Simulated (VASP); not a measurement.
# TiClO: structure and properties in VASP, part 5 of 6

What structure and properties does rev-vdW-DF2 give TiClO, and how near are they to the measured ones? The start is a cell from a database of measured crystal structures.

VASP 6.6.1; rev-vdW-DF2, no spin polarisation; plane waves and PAW (Ti_sv, Cl, O).

Still holding for the runs below: This run has no spin polarisation, although Ti can carry a moment. The k-mesh is coarse for a metal.

So far. Step 6 (Total and projected DOS (rev-vdW-DF2)): The finer mesh and the other smearing move the Fermi level by -0.01 eV from the 7×6×3 run, a small shift, which tests the Fermi level alone. Of the states within 0.3 eV of the Fermi level, the largest shares in the PAW spheres are Ti d 72 % and O p 7 %. The rest lies in smaller channels or between the spheres. Step 7 (Zone-centre phonons (rev-vdW-DF2)): The three acoustic modes lie within 0.1 cm⁻¹ of zero, and all others are real.

The database entry behind the starting cell differs from later determinations by our own check (old inner coordinates), so it need not match the best structure at ambient conditions.

**8. Volume scan with rev-vdW-DF2**

An equation of state needs energies on both sides of the minimum, all on one mesh and cutoff.

INCAR reads:

```
SYSTEM = TiClO
PREC = Accurate
ENCUT = 520
EDIFF = 1E-06
NELM = 100
ISMEAR = 0
SIGMA = 0.05
LREAL = .FALSE.
ALGO = Normal
GGA = MK
AGGAC = 0
LUSE_VDW = .TRUE.
PARAM1 = 0.1234
PARAM2 = 0.711357
ZAB_VDW = -1.8867
LASPH = .TRUE.
NBANDS = 31
LORBIT = 11
LWAVE = .FALSE.
LCHARG = .FALSE.
KPAR = 4
ISIF = 2
```

POSCAR reads:

```
TiClO
1.0
    3.1861845577      0.0000000000      0.0000000000
    0.0000000000      3.9169604977      0.0000000000
    0.0000000000      0.0000000000      7.3288278977
Ti Cl O
2 2 2
Direct
    0.0000000000      0.5000000000      0.0909541037
    0.5000000000      0.0000000000      0.9090458963
    0.5000000000      0.5000000000      0.3297084860
    0.0000000000      0.0000000000      0.6702915140
    0.5000000000      0.5000000000      0.9198610333
    0.0000000000      0.0000000000      0.0801389667
```

KPOINTS reads:

```
Automatic mesh
0
Gamma
7 6 3
0 0 0
```

Potentials, in the order of the species: Ti_sv, Cl and O (PBE family, release 64).

Command:

```console
$ mpirun -np 4 vasp_std
```

Log:

```text
[... set-up lines as in an earlier step ...]
 entering main loop
       N       E                     dE             d eps       ncg     rms          rms(c)
DAV:   1     0.672205419077E+03    0.67221E+03   -0.25351E+04  1984   0.177E+03
DAV:   2     0.648260316498E+02   -0.60738E+03   -0.58574E+03  2111   0.522E+02
DAV:   3    -0.343863631824E+02   -0.99212E+02   -0.97082E+02  3201   0.188E+02
DAV:   4    -0.410077854253E+02   -0.66214E+01   -0.65622E+01  2962   0.459E+01
DAV:   5    -0.414016417381E+02   -0.39386E+00   -0.39368E+00  2813   0.927E+00    0.252E+01
DAV:   6    -0.328956186397E+02    0.85060E+01   -0.53047E+01  2607   0.642E+01    0.939E+00
DAV:   7    -0.327607207828E+02    0.13490E+00   -0.68934E+00  2712   0.199E+01    0.698E+00
DAV:   8    -0.327392344703E+02    0.21486E-01   -0.11236E+00  2639   0.923E+00    0.169E+00
DAV:   9    -0.327083879669E+02    0.30847E-01   -0.18191E-01  2817   0.400E+00    0.840E-01
DAV:  10    -0.327087863215E+02   -0.39835E-03   -0.20075E-02  2772   0.115E+00    0.256E-01
DAV:  11    -0.327089380773E+02   -0.15176E-03   -0.20229E-03  2590   0.343E-01    0.943E-02
DAV:  12    -0.327089419956E+02   -0.39183E-05   -0.52293E-04  2857   0.208E-01    0.342E-02
DAV:  13    -0.327089356948E+02    0.63008E-05   -0.71832E-05  2788   0.812E-02    0.223E-02
DAV:  14    -0.327089338947E+02    0.18001E-05   -0.15565E-05  2722   0.278E-02    0.711E-03
DAV:  15    -0.327089343834E+02   -0.48874E-06   -0.35529E-06  1866   0.141E-02
   1 F= -.32708934E+02 E0= -.32707454E+02  d E =-.296067E-02
```

It took 2.1 min on 4 MPI ranks of Intel Xeon Platinum 8488C (Sapphire Rapids), shared host; peak memory 1.9 GiB; 7.4 min of CPU time.

Parts of OUTCAR (step 8):

```text
   ENCUT  =  520.0 eV  38.22 Ry    6.18 a.u.   5.92  7.28 13.63*2*pi/ulx,y,z

   NELECT =      50.0000    total number of electrons

 E-fermi :   5.8233

 k-point     1 :       0.0000    0.0000    0.0000
  band No.  band energies     occupation
    ...
     22       2.4977      2.00000
     23       2.5626      2.00000
     24       2.9793      2.00000
     25       5.0599      2.00000
     26       5.4080      2.00000
     27       6.3980      0.00000
     28       6.5707      0.00000
     29       6.9601      0.00000
     30       7.3844      0.00000
     31       7.9506      0.00000

Total vdW correction in eV:      8.0372048

  Total        4.9984467      5.5512262      4.2143146      0.0000000      0.0000000      0.0000000
  in kB       87.5570269     97.2399801     73.8215042      0.0000000      0.0000000      0.0000000
  external PRESSURE =      86.2061704 kB  Pullay stress =       0.0000000 kB

 POSITION                                       TOTAL-FORCE (eV/Angst)
 -----------------------------------------------------------------------------------
      0.00000      1.95848      0.66659         0.000000      0.000000      0.109313
      1.59309      0.00000      6.66224         0.000000      0.000000     -0.109313
      1.59309      1.95848      2.41638         0.000000      0.000000      0.655955
      0.00000      0.00000      4.91245         0.000000      0.000000     -0.655955
      1.59309      1.95848      6.74150         0.000000      0.000000     -0.587435
      0.00000      0.00000      0.58732         0.000000      0.000000      0.587435
 -----------------------------------------------------------------------------------
    total drift:                                0.000000     -0.000000      0.000000

  FREE ENERGIE OF THE ION-ELECTRON SYSTEM (eV)
  ---------------------------------------------------
  free  energy   TOTEN  =       -32.7089343834 eV

  energy  without entropy=      -32.7059737153  energy(sigma->0) =      -32.70745405

Total vdW correction in eV:      8.0371863

[... 5 parts as in an earlier step ...]

[... 11 further parts left out ...]
```

The scan keeps the cell's shape and the fractional positions fixed.

This step gave:

| Property | Result |
| --- | --- |
| SCF cycles | 15 |
| irreducible k-points | 32 |
| free energy (TOTEN) | -32.71 eV |
| energy at zero smearing | -32.71 eV |
| Fermi energy | 5.823 eV |
| pressure | 8.621 GPa |

Force by atom:

| atom | x (eV/Å) | y (eV/Å) | z (eV/Å) | size |
| --- | --- | --- | --- | --- |
| Ti1 | 0.000 | 0.000 | 0.109 | 0.109 |
| Ti2 | 0.000 | 0.000 | -0.109 | 0.109 |
| Cl3 | 0.000 | 0.000 | 0.656 | 0.656 |
| Cl4 | 0.000 | 0.000 | -0.656 | 0.656 |
| O5 | 0.000 | 0.000 | -0.587 | 0.587 |
| O6 | 0.000 | 0.000 | 0.587 | 0.587 |

The pressure here is 8.62 GPa.

**9. Volume scan with rev-vdW-DF2 (run 2)**

INCAR is that of step 8.

Changes to POSCAR since step 8:

```diff
@@ -2,5 +2,5 @@
 1.0
-    3.1861845577      0.0000000000      0.0000000000
-    0.0000000000      3.9169604977      0.0000000000
-    0.0000000000      0.0000000000      7.3288278977
+    3.2086232164      0.0000000000      0.0000000000
+    0.0000000000      3.9445456355      0.0000000000
+    0.0000000000      0.0000000000      7.3804410622
 Ti Cl O
```

KPOINTS is that of step 8.

Command:

```console
$ mpirun -np 4 vasp_std
```

Log:

```text
[... set-up lines as in an earlier step ...]
 entering main loop
       N       E                     dE             d eps       ncg     rms          rms(c)
DAV:   1     0.670348751966E+03    0.67035E+03   -0.25234E+04  1984   0.175E+03
DAV:   2     0.627392583325E+02   -0.60761E+03   -0.58439E+03  2160   0.519E+02
DAV:   3    -0.344088117662E+02   -0.97148E+02   -0.95005E+02  3120   0.187E+02
DAV:   4    -0.411622834434E+02   -0.67535E+01   -0.65807E+01  3005   0.457E+01
DAV:   5    -0.415790490982E+02   -0.41677E+00   -0.41672E+00  2807   0.923E+00    0.245E+01
DAV:   6    -0.330198892634E+02    0.85592E+01   -0.54079E+01  2617   0.638E+01    0.924E+00
DAV:   7    -0.328536053878E+02    0.16628E+00   -0.70532E+00  2742   0.200E+01    0.671E+00
DAV:   8    -0.328312929450E+02    0.22312E-01   -0.11928E+00  2626   0.953E+00    0.174E+00
DAV:   9    -0.327954344463E+02    0.35858E-01   -0.20528E-01  2809   0.433E+00    0.826E-01
DAV:  10    -0.327959914680E+02   -0.55702E-03   -0.20116E-02  2778   0.115E+00    0.261E-01
DAV:  11    -0.327961647469E+02   -0.17328E-03   -0.20688E-03  2578   0.349E-01    0.962E-02
DAV:  12    -0.327961549007E+02    0.98461E-05   -0.53674E-04  2844   0.209E-01    0.306E-02
DAV:  13    -0.327961521101E+02    0.27906E-05   -0.72882E-05  2885   0.800E-02    0.225E-02
DAV:  14    -0.327961504199E+02    0.16902E-05   -0.14245E-05  2592   0.267E-02    0.812E-03
DAV:  15    -0.327961506848E+02   -0.26498E-06   -0.37717E-06  1940   0.145E-02
   1 F= -.32796151E+02 E0= -.32794628E+02  d E =-.304484E-02
```

Run time: 2 min. Hardware: 4 MPI ranks; peak memory 1.9 GiB.

From OUTCAR (step 9):

```text
   ENCUT  =  520.0 eV  38.22 Ry    6.18 a.u.   5.97  7.33 13.72*2*pi/ulx,y,z

   NELECT =      50.0000    total number of electrons

 E-fermi :   5.5781

 k-point     1 :       0.0000    0.0000    0.0000
  band No.  band energies     occupation
    ...
     22       2.3080      2.00000
     23       2.3551      2.00000
     24       2.7576      2.00000
     25       4.8397      2.00000
     26       5.1819      2.00000
     27       6.1322      0.00000
     28       6.3024      0.00000
     29       6.6789      0.00000
     30       7.0901      0.00000
     31       7.6424      0.00000

Total vdW correction in eV:      8.0993615

  Total        3.2081106      3.5910660      2.7021550      0.0000000      0.0000000      0.0000000
  in kB       55.0252325     61.5936500     46.3471273      0.0000000      0.0000000      0.0000000
  external PRESSURE =      54.3220033 kB  Pullay stress =       0.0000000 kB

 POSITION                                       TOTAL-FORCE (eV/Angst)
 -----------------------------------------------------------------------------------
      0.00000      1.97227      0.67128         0.000000      0.000000      0.070091
      1.60431      0.00000      6.70916         0.000000      0.000000     -0.070091
      1.60431      1.97227      2.43339         0.000000      0.000000      0.423739
      0.00000      0.00000      4.94705         0.000000      0.000000     -0.423739
      1.60431      1.97227      6.78898         0.000000      0.000000     -0.379436
      0.00000      0.00000      0.59146         0.000000      0.000000      0.379436
 -----------------------------------------------------------------------------------
    total drift:                                0.000000     -0.000000      0.000000

  FREE ENERGIE OF THE ION-ELECTRON SYSTEM (eV)
  ---------------------------------------------------
  free  energy   TOTEN  =       -32.7961506848 eV

  energy  without entropy=      -32.7931058453  energy(sigma->0) =      -32.79462827

Total vdW correction in eV:      8.0993387

[... 5 parts as in an earlier step ...]

[... 11 further parts left out ...]
```

This step gave:

```yaml
free_energy_toten: -32.80 eV
energy_at_zero_smearing: -32.79 eV
fermi_energy: 5.578 eV
pressure: 5.432 GPa
```

Force by atom:

```csv
atom,x (eV/Å),y (eV/Å),z (eV/Å),size
Ti1,0.000,0.000,0.070,0.070
Ti2,0.000,0.000,-0.070,0.070
Cl3,0.000,0.000,0.424,0.424
Cl4,0.000,0.000,-0.424,0.424
O5,0.000,0.000,-0.379,0.379
O6,0.000,0.000,0.379,0.379
```

The pressure falls from 8.62 to 5.43 GPa.

The run ends at a pressure of 5.43 GPa, with forces up to 0.42 eV/Å.

**10. Volume scan with rev-vdW-DF2 (run 3)**

INCAR is that of step 9.

Changes to POSCAR since step 9:

```diff
@@ -2,5 +2,5 @@
 1.0
-    3.2086232164      0.0000000000      0.0000000000
-    0.0000000000      3.9445456355      0.0000000000
-    0.0000000000      0.0000000000      7.3804410622
+    3.2307523516      0.0000000000      0.0000000000
+    0.0000000000      3.9717502581      0.0000000000
+    0.0000000000      0.0000000000      7.4313422643
 Ti Cl O
```

KPOINTS is that of step 9.

Command:

```console
$ mpirun -np 4 vasp_std
```

Log:

```text
[... set-up lines as in an earlier step ...]
 entering main loop
       N       E                     dE             d eps       ncg     rms          rms(c)
DAV:   1     0.659998506765E+03    0.66000E+03   -0.25230E+04  1984   0.175E+03
DAV:   2     0.615893516391E+02   -0.59841E+03   -0.57580E+03  2125   0.515E+02
DAV:   3    -0.349488717293E+02   -0.96538E+02   -0.94848E+02  3177   0.184E+02
DAV:   4    -0.413217023771E+02   -0.63728E+01   -0.63246E+01  2988   0.449E+01
[...]
DAV:  13    -0.328465845104E+02   -0.27234E-06   -0.70878E-05  2929   0.770E-02    0.223E-02
DAV:  14    -0.328465828099E+02    0.17005E-05   -0.13370E-05  2460   0.260E-02    0.837E-03
DAV:  15    -0.328465829722E+02   -0.16231E-06   -0.36427E-06  1897   0.140E-02
   1 F= -.32846583E+02 E0= -.32845014E+02  d E =-.313856E-02
```

It took 2.1 min on 4 MPI ranks; peak memory 1.9 GiB.

OUTCAR, selected parts (step 10):

```text
  Total        1.5365662      1.7635415      1.2884907      0.0000000      0.0000000      0.0000000
  in kB       25.8171907     29.6308019     21.6490585      0.0000000      0.0000000      0.0000000
  external PRESSURE =      25.6990170 kB  Pullay stress =       0.0000000 kB

 POSITION                                       TOTAL-FORCE (eV/Angst)
 -----------------------------------------------------------------------------------
      0.00000      1.98588      0.67591         0.000000      0.000000      0.035174
      1.61538      0.00000      6.75543         0.000000      0.000000     -0.035174
      1.61538      1.98588      2.45018         0.000000      0.000000      0.208926
      0.00000      0.00000      4.98117         0.000000      0.000000     -0.208926
      1.61538      1.98588      6.83580         0.000000      0.000000     -0.186838
      0.00000      0.00000      0.59554         0.000000      0.000000      0.186838
 -----------------------------------------------------------------------------------
    total drift:                                0.000000     -0.000000      0.000000

  FREE ENERGIE OF THE ION-ELECTRON SYSTEM (eV)
  ---------------------------------------------------
  free  energy   TOTEN  =       -32.8465829722 eV

  energy  without entropy=      -32.8434444098  energy(sigma->0) =      -32.84501369

[... 1 part as in an earlier step ...]

[... 2 further parts left out ...]
[key lines of the parts left out:]
E-fermi :   5.3412
```

The pressure falls from 5.43 to 2.57 GPa.

The run ends at a pressure of 2.57 GPa, with forces up to 0.21 eV/Å.

**11. Volume scan with rev-vdW-DF2 (run 4)**

INCAR is that of step 10.

Changes to POSCAR since step 10:

```diff
@@ -2,5 +2,5 @@
 1.0
-    3.2307523516      0.0000000000      0.0000000000
-    0.0000000000      3.9717502581      0.0000000000
-    0.0000000000      0.0000000000      7.4313422643
+    3.2525824216      0.0000000000      0.0000000000
+    0.0000000000      3.9985872226      0.0000000000
+    0.0000000000      0.0000000000      7.4815555595
 Ti Cl O
```

KPOINTS is that of step 10.

Command:

```console
$ mpirun -np 4 vasp_std
```

Log:

```text
[... set-up lines as in an earlier step ...]
 entering main loop
       N       E                     dE             d eps       ncg     rms          rms(c)
[... 15 cycles as in an earlier step ...]
   1 F= -.32864092E+02 E0= -.32862472E+02  d E =-.324022E-02
```

Wall time 2 min (4 MPI ranks); peak memory 1.9 GiB; 7.2 min of CPU time.

OUTCAR, selected parts (step 11):

```text
[... 6 parts as in an earlier step ...]

[... 1 further part left out ...]
[key lines of the parts left out:]
E-fermi :   5.1123
```

The pressure falls from 2.57 to 0.00 GPa.

The run ends at a pressure of 0.00 GPa, with forces up to 0.0098 eV/Å.

**12. Volume scan with rev-vdW-DF2 (run 5)**

INCAR is that of step 11.

Changes to POSCAR since step 11:

```diff
@@ -2,5 +2,5 @@
 1.0
-    3.2525824216      0.0000000000      0.0000000000
-    0.0000000000      3.9985872226      0.0000000000
-    0.0000000000      0.0000000000      7.4815555595
+    3.2741233303      0.0000000000      0.0000000000
+    0.0000000000      4.0250687044      0.0000000000
+    0.0000000000      0.0000000000      7.5311037290
 Ti Cl O
```

KPOINTS is that of step 11.

Command:

```console
$ mpirun -np 4 vasp_std
```

Log:

```text
[... set-up lines as in an earlier step ...]
 entering main loop
       N       E                     dE             d eps       ncg     rms          rms(c)
DAV:   1     0.658184838344E+03    0.65818E+03   -0.24962E+04  1984   0.173E+03
DAV:   2     0.597637481318E+02   -0.59842E+03   -0.57704E+03  2145   0.511E+02
DAV:   3    -0.351286533379E+02   -0.94892E+02   -0.93184E+02  3163   0.183E+02
DAV:   4    -0.415105734860E+02   -0.63819E+01   -0.63450E+01  2942   0.446E+01
[...]
DAV:  13    -0.328518391898E+02   -0.55097E-05   -0.81070E-05  3144   0.777E-02    0.237E-02
DAV:  14    -0.328518367498E+02    0.24400E-05   -0.94865E-06  2374   0.221E-02    0.983E-03
DAV:  15    -0.328518365191E+02    0.23072E-06   -0.43636E-06  2172   0.149E-02
   1 F= -.32851837E+02 E0= -.32850162E+02  d E =-.334907E-02
```

Wall time 2 min (4 MPI ranks); peak memory 1.9 GiB; 7.3 min of CPU time.

Parts of OUTCAR (step 12):

```text
  Total       -1.4857018     -1.5357958     -1.2712462      0.0000000      0.0000000      0.0000000
  in kB      -23.9836500    -24.7923156    -20.5216972      0.0000000      0.0000000      0.0000000
  external PRESSURE =     -23.0992209 kB  Pullay stress =       0.0000000 kB

 POSITION                                       TOTAL-FORCE (eV/Angst)
 -----------------------------------------------------------------------------------
      0.00000      2.01253      0.68498         0.000000      0.000000     -0.024462
      1.63706      0.00000      6.84612         0.000000      0.000000      0.024462
      1.63706      2.01253      2.48307         0.000000      0.000000     -0.174478
      0.00000      0.00000      5.04803         0.000000      0.000000      0.174478
      1.63706      2.01253      6.92757         0.000000      0.000000      0.157589
      0.00000      0.00000      0.60353         0.000000      0.000000     -0.157589
 -----------------------------------------------------------------------------------
    total drift:                                0.000000     -0.000000      0.000000

  FREE ENERGIE OF THE ION-ELECTRON SYSTEM (eV)
  ---------------------------------------------------
  free  energy   TOTEN  =       -32.8518365191 eV

  energy  without entropy=      -32.8484874490  energy(sigma->0) =      -32.85016198

[... 1 part as in an earlier step ...]

[... 2 further parts left out ...]
[key lines of the parts left out:]
E-fermi :   4.8909
```

The pressure falls from 0.00 to -2.31 GPa.

The run ends at a pressure of -2.31 GPa, with forces up to 0.17 eV/Å.

**13. Volume scan with rev-vdW-DF2 (run 6)**

INCAR is that of step 12.

Changes to POSCAR since step 12:

```diff
@@ -2,5 +2,5 @@
 1.0
-    3.2741233303      0.0000000000      0.0000000000
-    0.0000000000      4.0250687044      0.0000000000
-    0.0000000000      0.0000000000      7.5311037290
+    3.2953844671      0.0000000000      0.0000000000
+    0.0000000000      4.0512062466      0.0000000000
+    0.0000000000      0.0000000000      7.5800083703
 Ti Cl O
```

KPOINTS is that of step 12.

Command:

```console
$ mpirun -np 4 vasp_std
```

Log:

```text
[... set-up lines as in an earlier step ...]
 entering main loop
       N       E                     dE             d eps       ncg     rms          rms(c)
DAV:   1     0.650303077805E+03    0.65030E+03   -0.24973E+04  1984   0.172E+03
DAV:   2     0.577252676569E+02   -0.59258E+03   -0.57138E+03  2163   0.507E+02
DAV:   3    -0.353250337032E+02   -0.93050E+02   -0.91611E+02  3162   0.181E+02
DAV:   4    -0.415525524596E+02   -0.62275E+01   -0.61478E+01  2974   0.437E+01
[...]
DAV:  13    -0.328129688235E+02   -0.64283E-05   -0.91026E-05  3124   0.828E-02    0.247E-02
DAV:  14    -0.328129654966E+02    0.33269E-05   -0.10275E-05  2508   0.225E-02    0.918E-03
DAV:  15    -0.328129653368E+02    0.15981E-06   -0.49635E-06  2335   0.146E-02
   1 F= -.32812965E+02 E0= -.32811233E+02  d E =-.346392E-02
```

Wall time 2.2 min (4 MPI ranks); peak memory 2 GiB; 8.5 min of CPU time.

From OUTCAR (step 13):

```text
  Total       -2.8497964     -3.0235339     -2.4277275      0.0000000      0.0000000      0.0000000
  in kB      -45.1195015    -47.8702062    -38.4370805      0.0000000      0.0000000      0.0000000
  external PRESSURE =     -43.8089294 kB  Pullay stress =       0.0000000 kB

 POSITION                                       TOTAL-FORCE (eV/Angst)
 -----------------------------------------------------------------------------------
      0.00000      2.02560      0.68943         0.000000      0.000000     -0.050429
      1.64769      0.00000      6.89058         0.000000      0.000000      0.050429
      1.64769      2.02560      2.49919         0.000000      0.000000     -0.345465
      0.00000      0.00000      5.08082         0.000000      0.000000      0.345465
      1.64769      2.02560      6.97255         0.000000      0.000000      0.311313
      0.00000      0.00000      0.60745         0.000000      0.000000     -0.311313
 -----------------------------------------------------------------------------------
    total drift:                                0.000000     -0.000000      0.000000

  FREE ENERGIE OF THE ION-ELECTRON SYSTEM (eV)
  ---------------------------------------------------
  free  energy   TOTEN  =       -32.8129653368 eV

  energy  without entropy=      -32.8095014119  energy(sigma->0) =      -32.81123337

[... 1 part as in an earlier step ...]

[... 2 further parts left out ...]
[key lines of the parts left out:]
E-fermi :   4.6765
```

The pressure falls from -2.31 to -4.38 GPa.

The run ends at a pressure of -4.38 GPa, with forces up to 0.35 eV/Å.

[end of part 5 of 6]

[Lines on the potential files, build, host, timing and source positions are cut from VASP's logs without a mark.]

[Logs are printed without paths, hosts, clocks, repeated set-up lines and the standing remarks that a program may print on its own settings, such as how far it seeks lower states.]

[Hosts, paths, dates, database ids (printed as entryN), source tags and the programs' standing remarks are cut or masked in the printed files.]

[A measured line is paired with the nearest computed mode of its activity, which favours agreement.]

[In band tables of VASP the shares of atoms and orbitals are scaled to a sum of 1 inside the atoms' spheres.]
